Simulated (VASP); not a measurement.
# SnH in VASP: a series of runs, part 2 of 2

VASP 6.6.1.

### Step 4. Relaxation of cell and atoms, PBE

This run uses another cell than the first one, of 89.24 Å³/atom, 0.587 times its volume.

INCAR reads:

```
ALGO = Normal
DIPOL = 0.5 0.5 0.500
EDIFF = 1E-7
EDIFFG = -0.005
ENCUT = 600
GGA = PE
IBRION = 2
IDIPOL = 3
ISIF = 3
ISMEAR = -1
LASPH = True
LCHARG = False
LDIPOL = True
LREAL = False
LWAVE = False
NELM = 100
NSW = 80
PREC = Accurate
SIGMA = 0.02
```

KPOINTS reads:

```
k-points
0
Gamma
  6 6 1
```

POSCAR reads:

```
SnH
1.0
    4.5397400000      0.0000000000      0.0000000000
   -2.2698700000      3.9315301666      0.0000000000
    0.0000000000      0.0000000000     20.0000000000
Sn H
2 2
Direct
    0.3333333333      0.6666666667      0.5231666667
    0.6666666667      0.3333333333      0.4768333333
    0.3333333333      0.6666666667      0.6070866667
    0.6666666667      0.3333333333      0.3929133333
```

Potentials or basis: VASP PAW PBE potentials, release 64 (Sn_d, H).

Started as:

```bash
$ cat potpaw_PBE.64/Sn_d/POTCAR potpaw_PBE.64/H/POTCAR > POTCAR
$ mpirun -np 1 vasp_std > vasp.out
```

OUTCAR:

```text
EDIFF = 1E-7
   EDIFFG = -0.005
   ENCUT = 600
   GGA = PE
   IBRION = 2
   ISIF = 3
   ISMEAR = -1
   LASPH = True
   LREAL = False
   NELM = 100
   NSW = 80
   PREC = Accurate

 ion  position               nearest neighbor table
   1  0.333  0.667  0.523-   3 1.68   2 2.78   2 2.78   2 2.78
   2  0.667  0.333  0.477-   4 1.68   1 2.78   1 2.78   1 2.78
   3  0.333  0.667  0.607-   1 1.68
   4  0.667  0.333  0.393-   2 1.68

  LATTYP: Found a hexagonal cell.
 ALAT       =     4.5397400000
 C/A-ratio  =     4.4055386432

  Lattice vectors:

 A1 = (   4.5397400000,   0.0000000000,   0.0000000000)
 A2 = (  -2.2698700000,   3.9315301666,   0.0000000000)
 A3 = (   0.0000000000,   0.0000000000,  20.0000000000)

Analysis of symmetry for initial positions (statically):
=====================================================================
 Subroutine PRICEL returns:
 Original cell was already a primitive cell.

 Routine SETGRP: Setting up the symmetry group for a
 hexagonal supercell.

 Subroutine GETGRP returns: Found 12 space group operations
 (whereof 12 operations were pure point group operations)
 out of a pool of 24 trial point group operations.

The static configuration has the point symmetry D_3d.

Analysis of symmetry for dynamics (positions and initial velocities):
=====================================================================
 Subroutine PRICEL returns:
 Original cell was already a primitive cell.

 Routine SETGRP: Setting up the symmetry group for a
 hexagonal supercell.

 Subroutine GETGRP returns: Found 12 space group operations
 (whereof 12 operations were pure point group operations)
 out of a pool of 24 trial point group operations.

The dynamic configuration has the point symmetry D_3d.

 Subroutine INISYM returns: Found 12 space group operations
 (whereof 12 operations are pure point group operations),
 and found     1 'primitive' translations

----------------------------------------------------------------------------------------

                                     Primitive cell

  volume of cell :     356.9625

  direct lattice vectors                    reciprocal lattice vectors
     4.539740000  0.000000000  0.000000000     0.220276932  0.127176946  0.000000000
    -2.269870000  3.931530167  0.000000000     0.000000000  0.254353892  0.000000000
     0.000000000  0.000000000 20.000000000     0.000000000  0.000000000  0.050000000

  length of vectors
     4.539740000  4.539740000 20.000000000     0.254353892  0.254353892  0.050000000

  position of ions in fractional coordinates (direct lattice)
     0.333333333  0.666666667  0.523166667
     0.666666667  0.333333333  0.476833333
     0.333333333  0.666666667  0.607086667
     0.666666667  0.333333333  0.392913333

  ion indices of the primitive-cell ions
   primitive index   ion index
                 1           1
                 2           2
                 3           3
                 4           4

[... 62 lines left out ...]
   TEBEG  =    0.0;   TEEND  =   0.0 temperature during run
   PSTRESS=    0.0 pullay stress
   NELECT =      30.0000    total number of electrons
   NUPDOWN=      -1.0000    fix difference up-down
   EMIN   =  10.00;   EMAX   =-10.00  energy-range for DOS
   EFERMI =   0.00;   METHOD = LEGACY
   ISMEAR =    -1;   SIGMA  =   0.02  broadening in eV -4-tet -1-fermi 0-gaus
   EFERMI_NEDOS =   21; number of points for ismear=-14 and -15
   IALGO  =     38    algorithm
   IMIX   =      4    mixing-type and parameters
     AMIX     =   0.40;   BMIX     =  1.00
     AMIX_MAG =   1.60;   BMIX_MAG =  1.00
  volume/ion in A,a.u.               =      89.24       602.23
  Fermi-wavevector in a.u.,A,eV,Ry     =   0.717091  1.355106  6.996385  0.514220
  Thomas-Fermi vector in A             =   1.805681
   LORBIT       =      0    0 simple, 1 ext, 2 COOP (PROOUT), +10 PAW based schemes
   GGA     = PE    functional components
   LHFCALC =     F    Hartree Fock is set to
   AEXX    =    0.0000 exact exchange contribution
   IVDW    =     0    specifies the selected vdW correction
   LEPSILON=     F    determine dielectric tensor
   LRPA    =     F    only Hartree local field effects (RPA)
 conjugate gradient relaxation of ions
 non-spin polarized calculation
  energy-cutoff  :      600.00
  volume of cell :      356.96
 maximum number of plane-waves:     11949
   NGX = 19   NGY = 19   NGZ = 79

--------------------------------------- Ionic step        1  -------------------------------------------

 number of electron      29.9999995 magnetization

 Free energy of the ion-electron system (eV)
  ---------------------------------------------------
  ext. energy  EPLUGINS =         0.00000000
  ---------------------------------------------------
  free energy    TOTEN  =       -13.52220890 eV

  energy without entropy =      -13.52220890  energy(sigma->0) =      -13.52220890

------------------------ aborting loop because EDIFF is reached ----------------------------------------

  FORCE on cell =-STRESS in cart. coord.  units (eV):
  Direction    XX          YY          ZZ          XY          YZ          ZX
  --------------------------------------------------------------------------------------
  -------------------------------------------------------------------------------------
  Total        1.6580484      1.6580484      2.2539872      0.0000000     -0.0000000     -0.0000000
  in kB        7.4419236      7.4419236     10.1167132      0.0000000     -0.0000000     -0.0000000
  external PRESSURE =       8.3335201 kB  Pullay stress =       0.0000000 kB
[... 95 lines left out ...]
  FREE ENERGIE OF THE ION-ELECTRON SYSTEM (eV)
  ---------------------------------------------------
  free  energy   TOTEN  =       -13.5875718947 eV

  energy  without entropy=      -13.5875718941  energy(sigma->0) =      -13.58757189

[... ionic steps 4 to 7 ...]

--------------------------------------- Ionic step        8  -------------------------------------------

 number of electron      30.0000015 magnetization

------------------------ aborting loop because EDIFF is reached ----------------------------------------
[... 27 lines left out ...]
  FREE ENERGIE OF THE ION-ELECTRON SYSTEM (eV)
  ---------------------------------------------------
  free  energy   TOTEN  =       -13.6207716249 eV

  energy  without entropy=      -13.6207709573  energy(sigma->0) =      -13.62077129

 dipolmoment           0.000000     -0.000000      0.000000 electrons x Angstroem

--------------------------------------- Ionic step        9  -------------------------------------------

 number of electron      30.0000014 magnetization

------------------------ aborting loop because EDIFF is reached ----------------------------------------
[... 33 lines left out ...]
--------------------------------------- Ionic step       10  -------------------------------------------

 number of electron      30.0000015 magnetization

 dipolmoment          -0.000000      0.000000     -0.000000 electrons x Angstroem

 Free energy of the ion-electron system (eV)
  ---------------------------------------------------
  ext. energy  EPLUGINS =         0.00000000
  ---------------------------------------------------
  free energy    TOTEN  =       -13.62083808 eV

  energy without entropy =      -13.62083740  energy(sigma->0) =      -13.62083774

 E-fermi :  -2.8736     XC(G=0):  -2.4269

 val. band max:       -3.0988368670   @ k =   0.0000   0.0000   0.0000
 cond. band min:      -2.6622698767   @ k =   0.0000   0.0000   0.0000
 fundamental gap:      0.4365669903
 Fermi energy:        -2.8736215518

 k-point     1 :       0.0000    0.0000    0.0000
  band No.  band energies     occupation
      1     -24.1197      2.00000
      2     -24.1197      2.00000
      3     -24.0193      2.00000
      4     -24.0193      2.00000
      5     -23.9961      2.00000
      6     -23.9179      2.00000
[... 143 lines left out ...]
     18       0.9401      0.00000
     19       2.2391      0.00000

------------------------ aborting loop because EDIFF is reached ----------------------------------------

 vacuum level on the upper side and lower side of the slab       (xc-potential included)        -0.007        -0.007

  FORCE on cell =-STRESS in cart. coord.  units (eV):
  Direction    XX          YY          ZZ          XY          YZ          ZX
  --------------------------------------------------------------------------------------
  -------------------------------------------------------------------------------------
  Total       -0.0011130     -0.0011130     -0.0048920     -0.0000000      0.0000000      0.0000000
  in kB       -0.0046494     -0.0046494     -0.0204357     -0.0000000      0.0000000      0.0000000
  external PRESSURE =      -0.0099115 kB  Pullay stress =       0.0000000 kB
[... 19 lines left out ...]
  FREE ENERGIE OF THE ION-ELECTRON SYSTEM (eV)
  ---------------------------------------------------
  free  energy   TOTEN  =       -13.6208380825 eV

  energy  without entropy=      -13.6208374012  energy(sigma->0) =      -13.62083774

 reached required accuracy - stopping structural energy minimisation

 vacuum level on the upper side and lower side of the slab         1.880         1.880
```

CONTCAR:

```text
SnH
   1.00000000000000
     4.7116253460355875   -0.0000000000000000    0.0000000000000000
    -2.3558126730177937    4.0803872428078183    0.0000000000000000
     0.0000000000000000   -0.0000000000000000   19.9498382709018891
  Sn              H
     2     2
Direct
     0.3333333332999970    0.6666666667000030    0.5206519890518311
     0.6666666667000030    0.3333333332999970    0.4793480109481689
     0.3333333332999970    0.6666666667000030    0.6076284488420690
     0.6666666667000030    0.3333333332999970    0.3923715511579312

  0.00000000E+00  0.00000000E+00  0.00000000E+00
  0.00000000E+00  0.00000000E+00  0.00000000E+00
  0.00000000E+00  0.00000000E+00  0.00000000E+00
  0.00000000E+00  0.00000000E+00  0.00000000E+00
```

It took 6 min on 1 thread of Intel Xeon 6975P-C (Granite Rapids), shared host; peak memory 0.53 GiB.

What came out:

| Item | Value |
| --- | --- |
| Free energy | -13.6208 eV |
| Relaxed cell | a = 4.712 Å, b = 4.712 Å, c = 19.950 Å, α = 90.00°, β = 90.00°, γ = 120.00° |
| Space group after relaxing (to 0.05 Å) | P-3m1 (No. 164) |
| Energy gained by relaxing | 24.7 meV/atom |
| Ionic steps | 10 |
| Band gap on the k mesh | 0.44 eV, direct |

Forces in eV/Å, atoms in the order of the input:
```
Sn   0.000  0.000  0.000
Sn   0.000  0.000  0.000
H    0.000  0.000  0.003
H    0.000  0.000 -0.003
```

The path:
```
step  energy change (eV)  largest force (eV/Å)  pressure (GPa)  volume (Å³)
   1              0.0000                0.6938            0.83       356.96
   2             -0.0443                0.6285           -0.11       381.48
   3             -0.0654                0.2093            0.20       372.09
   4             -0.0891                0.1354           -0.02       382.57
   5             -0.0902                0.2077           -0.07       385.58
   6             -0.0951                0.1430           -0.04       384.83
   7             -0.0986                0.0358            0.01       383.47
   8             -0.0986                0.0312            0.01       383.41
   9             -0.0984                0.0537           -0.02       383.76
  10             -0.0986                0.0029            0.00       383.54
```

Final structure:
```yaml
crystal:
  lattice:
    - [4.71163, 0.00000, 0.00000]
    - [-2.35581, 4.08039, 0.00000]
    - [0.00000, 0.00000, 19.94984]
  atoms:
    - { symbol: Sn, position: [0.33333, 0.66667, 0.52065] }
    - { symbol: Sn, position: [0.66667, 0.33333, 0.47935] }
    - { symbol: H, position: [0.33333, 0.66667, 0.60763] }
    - { symbol: H, position: [0.66667, 0.33333, 0.39237] }
```

Levels at points of the mesh, in eV from the valence-band top:
```tsv
k point	band 13	band 14	band 15	band 16	band 17	band 18
(0.00, 0.00, 0.00)	-2.14	0.00	0.00	0.44	3.43	3.43
(0.50, 0.00, 0.00)	-2.93	-2.41	-1.19	1.60	3.52	4.12
```

Caveat: spin-orbit coupling is left out, which moves the levels of the heavy elements.

### Step 5. Overview

```csv
task,level,cell,cutoff (eV),smearing,gap on the mesh (eV),largest force (eV/Å)
single point,r2SCAN,"a = 4.659, b = 4.659, c = 32.367 Å, angles 90.0, 90.0, 120.0°, 4 atoms",520,fermi-dirac 0.02 eV,0.82,0.01
single point,r2SCAN,"a = 4.659, b = 4.659, c = 32.367 Å, angles 90.0, 90.0, 120.0°, 4 atoms",520,gaussian 0.01 eV,0.82,0.01
relaxation of cell and atoms,PBE,"relaxed from a = 4.540, b = 4.540, c = 20.000 Å, angles 90.0, 90.0, 120.0°, 4 atoms",600,fermi-dirac 0.02 eV,0.44,-
```

Alike in all rows: potentials or basis VASP PAW PBE potentials, release 64 (Sn_d, H); no spin polarisation; k mesh 6 × 6 × 1.

Caveats: spin-orbit coupling is left out, which moves the levels of the heavy elements; the PAW data sets were made with another functional, which shifts forces and pressure a little (some runs).

Absolute energies hang on the potentials; compare differences alone.

A second look at the settings:

A setting needs another look in one of the VASP runs behind these results (SnH, PBE, 6×6×1 mesh). ISIF = 3 relaxes the whole cell, including the vector across the vacuum. That length has no physical value to relax to, so the relaxed volume means nothing, and if the vacuum shrinks the periodic images begin to interact. Only the in-plane vectors should relax.

So the calculation was run again with this line in the INCAR, all else as before:

```
LATTICE_CONSTRAINTS = .TRUE. .TRUE. .FALSE.
```

|  | first run | second run |
| --- | --- | --- |
| length of the vector across the vacuum (Å) | 19.950 | 20.000 |
| relaxed length of the first cell vector (Å) | 4.712 | 4.712 |
| relaxed length of the second cell vector (Å) | 4.712 | 4.712 |
| gap on the k mesh (eV) | 0.44 | 0.44 |

The first run's third vector and volume are artefacts of the relaxation. The in-plane vectors agree to 0.002 Å, so those stand.

Both runs used VASP 6.6.1, the later one in a build with local bug fixes that don't change this comparison. The second took 9.9 min on one core of an Intel Xeon 6975P-C, on a shared host.
